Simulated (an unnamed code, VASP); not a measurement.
# SnTeS: VASP beside the unnamed code, part 2 of 2

Aim: how closely do two programs agree when they are given the same cell, functional and k mesh? The cell is taken from a series of runs on this material, whose earlier steps may have relaxed, scaled, displaced or heated it; both programs get it as it stands.

VASP 6.6.1 and the unnamed code.

So far: Set-up; VASP: zone-centre phonons, PBE, pair 1.

### 3. The unnamed code: zone-centre phonons, PBE, pair 1

Level of this step: the unnamed code beside VASP: Kohn-Sham DFT, plane waves, PBE (unnamed code).

The unnamed code runs on its PAW soft_1 files.

The same cell, functional, mesh and smearing now go to the unnamed code, which takes its cutoff from its data sets.

Input file input.yaml:

```yaml
crystal:
  lattice:
    - [3.8950912418, 0.0, 0.0]
    - [-1.9475456209, 3.3732479654, 0.0]
    - [0.0, 0.0, 30.0]
  atoms:
    - { symbol: Sn, position: [0.0, 0.0, 0.3374835648] }
    - { symbol: S, position: [0.3333333333, 0.6666666667, 0.3848550529] }
    - { symbol: Te, position: [0.6666666667, 0.3333333333, 0.2743280489] }
  periodic: [true, true, false]
kpoints:
  mp_grid: { grid: [12, 12, 1] }
hamiltonian:
  xc: pbe
  pseudopotentials: { kind: paw, paw: { folder: soft_1 } }
scf:
  occupations: { method: methfessel_paxton, width: 0.2 }
output:
  eigenvalues: true
phonons:
  method: dfpt
```

The run is started by

```console
$ dft run input.yaml --threads 8 --pin off --max-ram 16384MiB --backend cpu --events-out ev --progress --plain --runs-dir out
```

Numbers of over 12 decimals in the logs are rounded to 6 here.

The log of the run:

```text
Engine: dft, aarch64-unknown-linux-gnu
Pseudopotentials: kind: paw
Pseudopotential: Sn, paw, valence charge 14, recommended cutoff 420 eV (normal), soft_1/Sn.paw
Pseudopotential: S, paw, valence charge 6, recommended cutoff 420 eV (normal), soft_1/S.paw
Pseudopotential: Te, paw, valence charge 16, recommended cutoff 420 eV (normal), soft_1/Te.paw
Functional definition: PBE
  parameter kappa = 0.804
  parameter beta = 0.066725
  exchange = pbe_x(kappa = kappa, mu = beta*pi^2/3)
  correlation = pbe_c(beta = beta)
Crystal: 3 atoms, lattice volume = 394.173 Å³
Basis set: ecut = 420 eV, 7805 PW (Γ), exchange–correlation on 54×54×432 points (8 copies of the dense FFT grid, shifted against one another)
Bands: 22, of which v1, the nominal top of the filled ones, is band 18 counted from 1 (17 counted from 0)
Symmetry: 6 space group operations
k-points: 43 of 144 (irreducible under 2 space group operations, time reversal used)
Non-local potential: Sn, projectors of the file, l = 0: 2, l = 1: 2, l = 2: 2, l = 3: 1
Non-local potential: S, projectors of the file, l = 0: 2, l = 1: 2, l = 2: 1
Non-local potential: Te, projectors of the file, l = 0: 2, l = 1: 2, l = 2: 2, l = 3: 1
PAW form: soft (Blöchl's): semilocal exchange-correlation on the pseudo side does not see the compensation charge
PAW one-centre angular grid: Sn, 590 points (default); XC on 64 Gauss nodes
PAW one-centre angular grid: S, 110 points (default); XC on 64 Gauss nodes
PAW one-centre angular grid: Te, 590 points (default); XC on 64 Gauss nodes
Initial density: superposition of atomic densities (neutral atoms: chi_scale 0, normalization atom)
Initial wavefunctions: pseudopotential atomic-orbital guess
Functional: x = pbe(κ = 0.804, μ = 0.219515), c = pbe(β = 0.066725)
SCF iter   1: F=—  HF=-13907.177712 eV  |F-HF|=—  |Δ(HF+E_count)|=         —  Δρ=1.37e-2  dr2=1.63e0  ethr=3.10e-3  ⟨swp⟩=14.3  Hψ=7767  notcnv=0
preconditioner: auto → LDOS  [insulator: Δε(μ)=0.154 eV  Ē_g=8.818 eV  σ=0.200 eV  W_gap=0.60  n_scr=16 (ndim 8)  ℏωp=7.5 eV  f_vac=0.753  D(μ)=1.29/eV (n_scr^D=6)  ε∞_Penn≈1.7  β→1.0]
SCF iter   2: F=—  HF=-13906.939723 eV  |F-HF|=—  |Δ(HF+E_count)|=   2.38e-1  S|Δr|=    0.00e0  Δρ=7.83e-3  dr2=7.08e-1  ethr=3.10e-3  ⟨swp⟩=5.0  Hψ=2567  notcnv=0
SCF iter   3: F=—  HF=-13906.844348 eV  |F-HF|=—  |Δ(HF+E_count)|=   9.54e-2  S|Δr|=    0.00e0  Δρ=1.44e-3  dr2=2.38e-2  ethr=1.97e-3  ⟨swp⟩=2.9  Hψ=1699  notcnv=0
SCF iter   4: F=—  HF=-13906.841992 eV  |F-HF|=—  |Δ(HF+E_count)|=   2.36e-3  S|Δr|=    0.00e0  Δρ=3.59e-4  dr2=1.43e-3  ethr=6.61e-5  ⟨swp⟩=3.3  Hψ=1927  notcnv=0
SCF iter   5: F=—  HF=-13906.841936 eV  |F-HF|=—  |Δ(HF+E_count)|=   5.62e-5  S|Δr|=    0.00e0  Δρ=1.05e-4  dr2=4.79e-5  ethr=3.98e-6  ⟨swp⟩=2.8  Hψ=1753  notcnv=0
SCF iter   6: F=—  HF=-13906.841954 eV  |F-HF|=—  |Δ(HF+E_count)|=   1.86e-5  S|Δr|=    0.00e0  Δρ=2.93e-5  dr2=8.53e-6  ethr=1.33e-7  ⟨swp⟩=3.4  Hψ=2085  notcnv=0
SCF iter   7: F=—  HF=-13906.841959 eV  |F-HF|=—  |Δ(HF+E_count)|=   5.10e-6  S|Δr|=    0.00e0  Δρ=6.98e-6  dr2=2.88e-7  ethr=2.37e-8  ⟨swp⟩=3.0  Hψ=1683  notcnv=0
SCF iter   8: F=—  HF=-13906.842008 eV  |F-HF|=—  |Δ(HF+E_count)|=   4.85e-5  S|Δr|=    0.00e0  Δρ=2.50e-6  dr2=2.58e-8  ethr=8.00e-10  ⟨swp⟩=3.1  Hψ=1938  notcnv=0
SCF iter   9: F=—  HF=-13906.842008 eV  |F-HF|=—  |Δ(HF+E_count)|=   1.01e-7  S|Δr|=    0.00e0  Δρ=6.93e-7  dr2=2.31e-9  ethr=7.16e-11  ⟨swp⟩=2.9  Hψ=1868  notcnv=0
SCF iter  10: F=—  HF=-13906.842008 eV  |F-HF|=—  |Δ(HF+E_count)|=   5.27e-9  S|Δr|=    0.00e0  Δρ=1.69e-7  dr2=6.61e-11  ethr=6.42e-12  ⟨swp⟩=3.7  Hψ=2301  notcnv=0
SCF iter  11: F=-13906.842008 eV  HF=-13906.842008 eV  |F-HF|=3.82e-10  |Δ(HF+E_count)|=   3.31e-9  S|Δr|=    0.00e0  Δρ=3.60e-8  dr2=4.05e-12  ethr=1.00e-12  ⟨swp⟩=14.8  Hψ=7616  notcnv=0
SCF 1 converged in 11 iterations: F = -13906.842008 eV  dr2 = 4.05e-12
  greatest PAW one-centre occupation: 0.998 electrons in one spin orbital (limit 2), on the Te atom at site 2 (counted from 0), in its partial waves of l = 2
DFPT response loops at Γ: preconditioner auto → none (partly filled bands, converged f_vac=0.758); β = 0.50; Broyden in place of MSR1
SCF converged after 11 iterations
Stability not checked: this state was not tested for a lower state beside it, because cold or Methfessel-Paxton smearing, or corrected tetrahedra, fill the levels in a way that the test cannot read (fill_not_monotonic; see scf.lower_state_search)
Free energy (F): -13906.842008 eV
Harris-Foulkes:  -13906.842008 eV  (|F-HF|=3.82e-10)
Internal energy: -13906.841255 eV  (E = F + TS)
E sigma→0 (E₀):  -13906.841820 eV
Entropy (-TS):   -0.000753 eV (-0.251 meV/atom)
Fermi energy:    -5.213771 eV
--- Per-component energies (eV) ---
  E_band       = -855.467750
  E_kinetic    = 443.611044
  E_local      = -55871.181616  (includes V_loc(G=0)·N_el)
  E_nonlocal   = 245.294238
  E_hartree    = 27660.124089
  E_xc         = -335.232743
  E_vxc        = -262.276203  (∫ρ·V_xc dr)
  E_paw        = -9650.594524  (= ΣΔE_a)
  E_vpaw       = -731.163796  (= ΣTr[D̂ρ^β])
  E_aug_tail   = 0.000387  (compensation charges beyond the density's cutoff)
  E_ewald      = 23601.137871
  E_smearing   = -0.000753  (= −TS)
  E_closure    = -0.000000  (closes the sum)
  Σ components = -13906.842008   (vs F -13906.842008, Δ=0.00e0)
--- Band table (eV; the first three rows and the last of 43) ---
  k-point 0: bands = [... 14 lower, -7.0868, -7.0868, -4.9969, -4.9969, -4.7647, -2.2909, -1.5733, -1.5733]
  k-point 1: bands = [... 14 lower, -7.1856, -7.1057, -5.6191, -5.0794, -4.4060, -2.0465 (-2.0465°), -1.5838, -1.4212]
  k-point 2: bands = [... 14 lower, -7.4348, -7.0602, -6.6021, -5.2809, -4.0995, -2.2268, -1.0755, -1.0020]
  k-point 42: bands = [... 14 lower, -9.1383, -8.2495, -7.1454, -6.4290, -4.3902, -1.5244, -0.8286, -0.3795]
  ° read free of the cell's end (the report's vacuum.weakly_bound_levels)
--- Phonons (Γ-DFPT): 6 representative perturbations + reference, on 43 of 144 k-points (Σ response iterations 27) ---
  k mesh reduced under 2 symmetry operations, with k and −k counted as one. Each operation leaves every solved perturbation unchanged. A smaller set is not used because it would not reduce the number of displacements times k-points to solve
  ASR residual: 4.974e-5 → 0.000e0 eV/Å²; symmetrization residual: 1.481e-5 eV/Å²
  ASR residual per site (eV/Å²): 3.19e-5 4.97e-5 2.61e-5
  Γ frequencies (cm⁻¹): 0.00 0.00 0.00 83.95 83.95 136.01 158.83 158.83 284.59
  non-analytic LO–TO correction: not included (Born effective charges unavailable; polar crystals: no LO–TO splitting at Γ)
```

Wall time 89 s (8 threads of Arm Neoverse N1, shared host); peak memory 1.9 GiB.

The column dr2 measures how far the density is from self-consistency, as an energy; F and HF (Harris–Foulkes) agree once it is small.

### 4. Differences

Known differences besides the potentials themselves: the unnamed code cuts the interaction across the vacuum, VASP repeats the sheet with a dipole correction (LDIPOL); the data sets hold 36 valence electrons in the unnamed code (on its PAW soft_1 files) and 26 in VASP; the cutoff is 420 eV in the unnamed code and 500 eV in VASP. Total energies have different zeros and are not compared.

Both answers:

| quantity | unnamed code | VASP | difference |
| --- | --- | --- | --- |
| frequency 1 of the sorted lists (cm⁻¹) | 0.0 | -49.4 | +49.4 |

That frequency is where the two lists differ most. Here are all the zone-centre modes by rising frequency (cm⁻¹; imaginary ones negative). Three are rigid translations and should lie at zero:

| program | modes |
| --- | --- |
| unnamed code | 0.0, 0.0, 0.0, 84.0, 84.0, 136.0, 158.8, 158.8, 284.6 |
| VASP | -49.4, -0.5, -0.5, 84.4, 84.4, 126.1, 157.6, 157.6, 295.3 |

Not compared: the zone-centre modes one by one (VASP has an acoustic mode far from zero). Where the cell holds vacuum, a pressure given here is an average over it and none of the material.

### 5. Other set-ups

Further runs change the set-up of one program: the unnamed code's method, potentials or start, or VASP's data sets, cutoff or form of LDA. The table gives that difference for each run.

| run | frequency 1 of the sorted lists (cm⁻¹) |
| --- | --- |
| as above | 49 |
| VASP with the data sets Sn_sv_GW, S and Te and a cutoff of 600 eV | 227 |

### 6. VASP: zone-centre phonons, PBE, pair 2

Second derivatives magnify differences that forces hide, and they need a tight electronic threshold.

Input file INCAR:

```
SYSTEM = SnTeS
PREC = Accurate
ENCUT = 500
EDIFF = 1E-08
NELM = 120
ISMEAR = 1
SIGMA = 0.2
LREAL = .FALSE.
ALGO = Normal
GGA = PE
NBANDS = 19
LORBIT = 11
LWAVE = .FALSE.
LCHARG = .FALSE.
ISIF = 2
LDIPOL = .TRUE.
IDIPOL = 3
DIPOL = 0.5 0.5 0.332
LVHAR = .TRUE.
IBRION = 8
LASPH = .TRUE.
GGA_COMPAT = .FALSE.
NELMDL = -8
KPAR = 2
```

Input file POSCAR:

```
SnTeS
1.0
    3.9340421542      0.0000000000      0.0000000000
   -1.9670210771      3.3732479654      0.0000000000
    0.0000000000      0.0000000000     30.0000000000
Sn S Te
1 1 1
Direct
    0.0006986113      0.0013972227      0.3373932687
    0.3337517337      0.6675034675      0.3846113215
    0.6655496548      0.3310993098      0.2746620764
```

Input file KPOINTS:

```
Automatic mesh
0
Gamma
12 12 1
0 0 0
```

The projector-augmented-wave data sets are Sn_d, S and Te (PBE family, release 64).

The run is started by

```console
$ mpirun -np 2 vasp_std
```

The log of the run:

```text
[... set-up lines as in an earlier step ...]
 entering main loop
       N       E                     dE             d eps       ncg     rms          rms(c)
DAV:   1     0.169134950643E+03    0.16913E+03   -0.10026E+04  1978   0.973E+02
DAV:   2     0.800254801359E+01   -0.16113E+03   -0.15714E+03  2169   0.212E+02
DAV:   3    -0.112410480636E+02   -0.19244E+02   -0.19152E+02  2126   0.838E+01
DAV:   4    -0.118563236975E+02   -0.61528E+00   -0.61368E+00  2339   0.179E+01
[...]
DAV:  32    -0.115318139943E+02   -0.30916E-07    0.26575E-10  1816   0.721E-05    0.135E-04
DAV:  33    -0.115318140142E+02   -0.19978E-07    0.26583E-10  1642   0.444E-05    0.563E-05
DAV:  34    -0.115318140218E+02   -0.75997E-08    0.29990E-10  1565   0.436E-05
   1 F= -.11531814E+02 E0= -.11531557E+02  d E =-.770405E-03
 Linear response reoptimize wavefunctions to high precision
DAV:   1    -0.115318140261E+02   -0.42146E-08    0.39643E-10  1793   0.263E-05
DAV:   2    -0.115318140260E+02    0.58208E-10    0.40371E-10  1283   0.773E-06
 Linear response DOF=           9
 Linear response progress:
[...]
RMM:   9    -0.427475044099E-01   -0.35678E-06    0.15218E-07  3300   0.205E-04    0.231E-05
RMM:  10    -0.427474703508E-01    0.34059E-07    0.13328E-07  3568   0.572E-05    0.127E-05
RMM:  11    -0.427474743442E-01   -0.39934E-08   -0.35221E-08  3353   0.275E-05    0.340E-06
 first order change of Fermi-energy  -0.28303E-01
 force on displaced ion       3 direction 2 :   0.000  -1.742  -0.034
 Linear response progress:
  Degree of freedom:   9/  9
       N       E                     dE             d eps       ncg     rms          rms(c)
RMM:   1    -0.806086565944E-01   -0.80609E-01    0.46837E-02  3595   0.146E+00
RMM:   2    -0.722227248654E-01    0.83859E-02   -0.83933E-03  3325   0.445E-01    0.205E-01
RMM:   3    -0.722149316280E-01    0.77932E-05   -0.56751E-03  3240   0.305E-01    0.185E-01
RMM:   4    -0.700559875834E-01    0.21589E-02   -0.77338E-04  2917   0.132E-01    0.615E-02
[...]
RMM:  23    -0.703435093155E-01   -0.52012E-07    0.30106E-09  3182   0.521E-06    0.439E-07
RMM:  24    -0.703435534541E-01   -0.44139E-07    0.16728E-09  2874   0.484E-06    0.533E-07
RMM:  25    -0.703435626047E-01   -0.91507E-08   -0.10799E-09  2536   0.408E-06    0.191E-07
 first order change of Fermi-energy  -0.12532E+01
 force on displaced ion       3 direction 3 :   0.000  -0.032  -5.751
 Linear response finished
```

Hardware: 2 MPI ranks of Intel Xeon Platinum 8259CL at 2.50GHz (Skylake/Cascade Lake), shared host.

OUTCAR, selected parts (step 6):

```text
  Total       -0.3206597     -0.2095816      0.0010234      0.0000000     -0.0005853      0.0000000
  in kB       -1.2904656     -0.8434419      0.0041187      0.0000000     -0.0023555      0.0000000
  external PRESSURE =      -0.7099296 kB  Pullay stress =       0.0000000 kB

 POSITION                                       TOTAL-FORCE (eV/Angst)
 -----------------------------------------------------------------------------------
     -0.00000      0.00471     10.12180         0.000000      0.000443      0.004432
     -0.00000      2.25165     11.53834        -0.000000     -0.000549      0.003239
      1.96702      1.11688      8.23986         0.000000      0.000106     -0.007671
 -----------------------------------------------------------------------------------
    total drift:                                0.000016     -0.000080     -0.001045

[... 2 further parts left out ...]
```

### 7. The unnamed code: zone-centre phonons, PBE, pair 2

The same cell, functional, mesh and smearing now go to the unnamed code, which takes its cutoff from its data sets.

The cell is taken from a series of runs on this material, whose earlier steps may have relaxed, scaled, displaced or heated it; both programs get it as it stands.

input.yaml, the sections that differ from step 3:

```yaml
crystal:
  lattice:
    - [3.9340421542, 0.0, 0.0]
    - [-1.9670210771, 3.3732479654, 0.0]
    - [0.0, 0.0, 30.0]
  atoms:
    - { symbol: Sn, position: [0.0006986113, 0.0013972227, 0.3373932687] }
    - { symbol: S, position: [0.3337517338, 0.6675034675, 0.3846113215] }
    - { symbol: Te, position: [0.6655496549, 0.3310993098, 0.2746620764] }
  periodic: [true, true, false]
# kpoints, hamiltonian, scf, output, phonons: as in step 3
```

The run is started by

```console
$ dft run input.yaml --threads 8 --pin off --max-ram 16384MiB --backend cpu --events-out ev --progress --plain --runs-dir out
```

The log of the run:

```text
zone centre: on kpoints.mp_grid the ground state, and the responses unless they are solved on pairs of k-points, stand on 43 of the mesh's 144 k-points, reduced under 2 symmetry operations, with k and −k counted as one. Each operation leaves every solved displacement unchanged or reverses it
[...]
Crystal: 3 atoms, lattice volume = 398.115 Å³
[...]
k-point 2: bands = [... 14 lower, -7.4864, -7.0189, -6.6268, -5.3877, -4.1624, -2.2927, -1.1641, -1.0221]
  k-point 42: bands = [... 14 lower, -9.1161, -8.2624, -7.1276, -6.4160, -4.3842, -1.5141, -0.8061, -0.3769]
  ° read free of the cell's end (the report's vacuum.weakly_bound_levels)
[...]
ASR residual: 6.133e-5 → 0.000e0 eV/Å²; symmetrization residual: 1.200e-5 eV/Å²
  ASR residual per site (eV/Å²): 6.13e-5 5.11e-5 2.66e-5
  Γ frequencies (cm⁻¹): 0.00 0.00 0.00 82.71 85.70 136.06 152.43 157.59 281.74
[...]
[key lines of the parts left out:]
SCF converged after 11 iterations
Free energy (F): -13906.840519 eV
Fermi energy:    -5.257990 eV
```

The job ended after 2 min (8 threads of Arm Neoverse N1, shared host; peak memory 1.9 GiB).

### 8. Differences

What differs besides the data sets and the points named for the pairs above, as far as they apply: the data sets hold 36 valence electrons in the unnamed code (on its PAW soft_1 files) and 26 in VASP. Total energies have different zeros and are not compared.

Both answers:

| quantity | unnamed code | VASP | difference |
| --- | --- | --- | --- |
| frequency 1 of the sorted lists (cm⁻¹) | 0.0 | -49.3 | +49.3 |

That frequency is where the two lists differ most. Here are all the zone-centre modes by rising frequency (cm⁻¹; imaginary ones negative). Three are rigid translations and should lie at zero:

| program | modes |
| --- | --- |
| unnamed code | 0.0, 0.0, 0.0, 82.7, 85.7, 136.1, 152.4, 157.6, 281.7 |
| VASP | -49.3, -0.4, -0.2, 83.0, 86.0, 126.1, 150.7, 156.3, 292.5 |

Not compared: the zone-centre modes one by one (VASP has an acoustic mode far from zero). Where the cell holds vacuum, a pressure given here is an average over it and none of the material.

### 9. Outcome

- difference in frequency 1 of the sorted lists (zone-centre phonons, PBE, pair 1): 49 cm⁻¹
- difference in frequency 1 of the sorted lists (zone-centre phonons, PBE, pair 2): 49 cm⁻¹

In words: The difference in frequency 1 of the sorted lists is 49 cm⁻¹ (zone-centre phonons, PBE, pair 1). The data sets hold unlike numbers of valence electrons (36 in the unnamed code and 26 in VASP), so part of the differences may come from the potentials. Zone-centre phonons, PBE, pair 1, VASP with the data sets Sn_sv_GW, S and Te and a cutoff of 600 eV: the difference in frequency 1 of the sorted lists goes from 49 to 227 cm⁻¹. What causes the difference of the zone-centre phonons, PBE, pair 2 pair stays open here. Such differences can come from data sets, numerical settings and the points named under the comparisons, not from the functional's error against experiment.

### Rerun: the dipole correction in a response run

The input of VASP's phonon run in step 6 combines linear response (IBRION = 8) with the dipole correction (LDIPOL). VASP doesn't warn of that, but in this version the combination can spoil the modes that move atoms along the normal. The modes show it: a free slab can be moved in any direction at no cost, so three of them must be zero, yet only two lie within 10 cm⁻¹ of zero.

The rerun leaves the dipole correction out. Changes to INCAR:

```diff
-LDIPOL = .TRUE.
-IDIPOL = 3
-DIPOL = 0.5 0.5 0.332
-LVHAR = .TRUE.
-KPAR = 2
+KPAR = 16
```

KPAR shares the k points among the ranks. The runs side by side:

| run | LDIPOL |
| --- | --- |
| first run | on |
| rerun | off |
| finite displacements | on |

The modes in cm⁻¹, with imaginary ones negative and each column sorted, so that a row need not be the same vibration throughout:

| no. | first run | rerun | finite displacements | unnamed code, unchanged |
| --- | --- | --- | --- | --- |
| 1 | -49.3 | -0.4 | -0.3 | 0.0 |
| 2 | -0.4 | -0.2 | -0.1 | 0.0 |
| 3 | -0.2 | -0.1 | -0.1 | 0.0 |
| 4 | 83.0 | 83.0 | 83.0 | 82.7 |
| 5 | 86.0 | 86.0 | 85.9 | 85.7 |
| 6 | 126.1 | 136.6 | 136.7 | 136.1 |
| 7 | 150.7 | 150.7 | 150.9 | 152.4 |
| 8 | 156.3 | 156.2 | 156.2 | 157.6 |
| 9 | 292.5 | 282.1 | 282.4 | 281.7 |

Finite displacements (IBRION = 6) are an independent check, and do work with the dipole correction. Row by row, the rerun and that check differ by at most 0.4 cm⁻¹. The first run was on 2 MPI ranks of Intel Xeon Platinum 8259CL at 2.50GHz (Skylake/Cascade Lake), shared host. The new runs used another build of VASP 6.6.1, on 16 MPI ranks of AMD EPYC (Zen 3) in a virtual machine, shared host.

The same test was made on these other runs of the study (modes are numbered from the lowest):

| run | quantity | first | rerun |
| --- | --- | --- | --- |
| PBE phonon run, Sn_d + S + Te, first cell vector 3.895 Å | mode 1 (cm⁻¹) | -49.4 | -0.5 |
|  | mode 6 (cm⁻¹) | 126.1 | 136.5 |
| PBE phonon run, Sn_sv_GW + S + Te, first cell vector 3.895 Å | mode 1 (cm⁻¹) | -227.2 | -2.6 |
|  | mode 9 (cm⁻¹) | 410.1 | 285.6 |

The run with the data sets Sn_sv_GW, S and Te had the dipole correction on too, so the difference in frequency given for it above doesn't measure what the data sets change. Leaving the correction out isn't enough on that run's build of VASP, whose linear response has a second fault on this input. The rerun's build doesn't show it. Row by row, its rerun and the unnamed code differ by at most 2.7 cm⁻¹.

Row by row, the first run and the rerun differ most at no. 1 (-49.3 against -0.4 cm⁻¹), no. 6 (126.1 against 136.6 cm⁻¹) and no. 9 (292.5 against 282.1 cm⁻¹). Row by row, the rerun and the unnamed code differ by at most 1.8 cm⁻¹. These values supersede the first ones. Other numbers and conclusions that rest on the first run may be off too.

[Lines on the potential files, build, host, timing and source positions are cut from VASP's logs without a mark.]

[Logs are printed without paths, hosts, clocks, repeated set-up lines and the standing remarks that a program may print on its own settings, such as how far it seeks lower states.]

[Hosts, paths, dates, database ids (printed as entryN), source tags and the programs' standing remarks are cut or masked in the printed files.]

[VASP runs that did not converge can be left out without a line of their own.]
